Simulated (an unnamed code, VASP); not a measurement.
## MgO: VASP beside the unnamed code

```
Mg O
1.0
     1.44391   -5.63630    0.00000
     1.44391    5.63630    0.00000
     0.00000    0.00000    2.91548
Mg O
2 2
Direct
  0.34445 0.65555 0.75000
  0.65555 0.34445 0.25000
  0.15129 0.84871 0.75000
  0.84871 0.15129 0.25000
```

Alike in both runs: functional PBE; k mesh 6 × 6 × 6; occupations gaussian, width 0.1 eV; no spin polarisation.

The unnamed code relaxed the structure, and its values are those at the end. VASP's run is a single point on that final structure, the one shown.

|  | VASP | unnamed code |
| --- | --- | --- |
| version | VASP 6.6.1 | unnamed code |
| potentials or method | VASP PAW PBE potentials, release 64 (Mg_sv, O), cutoff 600 eV | scalar-relativistic, plane waves, PAW |
| valence electrons in the cell | 32 | 32 |

```csv
,VASP,unnamed code,unnamed code less VASP
gap on the k mesh at the Fermi level (eV),3.01,3.01,-0.002
least direct gap on the mesh (eV),3.05,3.05,-0.002
rms of the force components (eV/Å),0.016,0.005,-0.0105
```

The functional is the same, so the differences come from potentials, cutoffs and numerics.

Noted on VASP's run: the cutoff is short for stress, so the pressure is rough.

Follow-up:

There is a fault in the input of the VASP run above. ENCUT = 600 eV leaves little margin over the default cutoff (ENMAX) of the Mg_sv potential. An incomplete basis shows most in the stress, where it acts as a false pressure (Pulay stress), and so also in a relaxed cell. The usual choice for stresses is about 1.3 times the largest ENMAX.

So the calculation was run again with this line in the INCAR, all else as before:

```
ENCUT = 650
```

|  | first run | second run |
| --- | --- | --- |
| pressure (GPa) | 0.06 | -0.25 |
| gap on the k mesh (eV) | 3.01 | 3.01 |
| largest force on an atom (eV/Å) | 0.036 | 0.035 |

With the change the pressure falls by 0.31 GPa. As far as this setting goes, the second run's values are the better ones. The other settings and the input cell are as before, and weren't tested.

Both runs used VASP 6.6.1, the later one in a build with local bug fixes that don't change this comparison.

Launch commands:

- VASP: `mpirun -np 1 vasp_std > vasp.out`
- unnamed code: `dft run input.yaml --threads 1 --pin off --max-ram 2560MiB --backend cpu --events-out ev --progress --plain --runs-dir out`
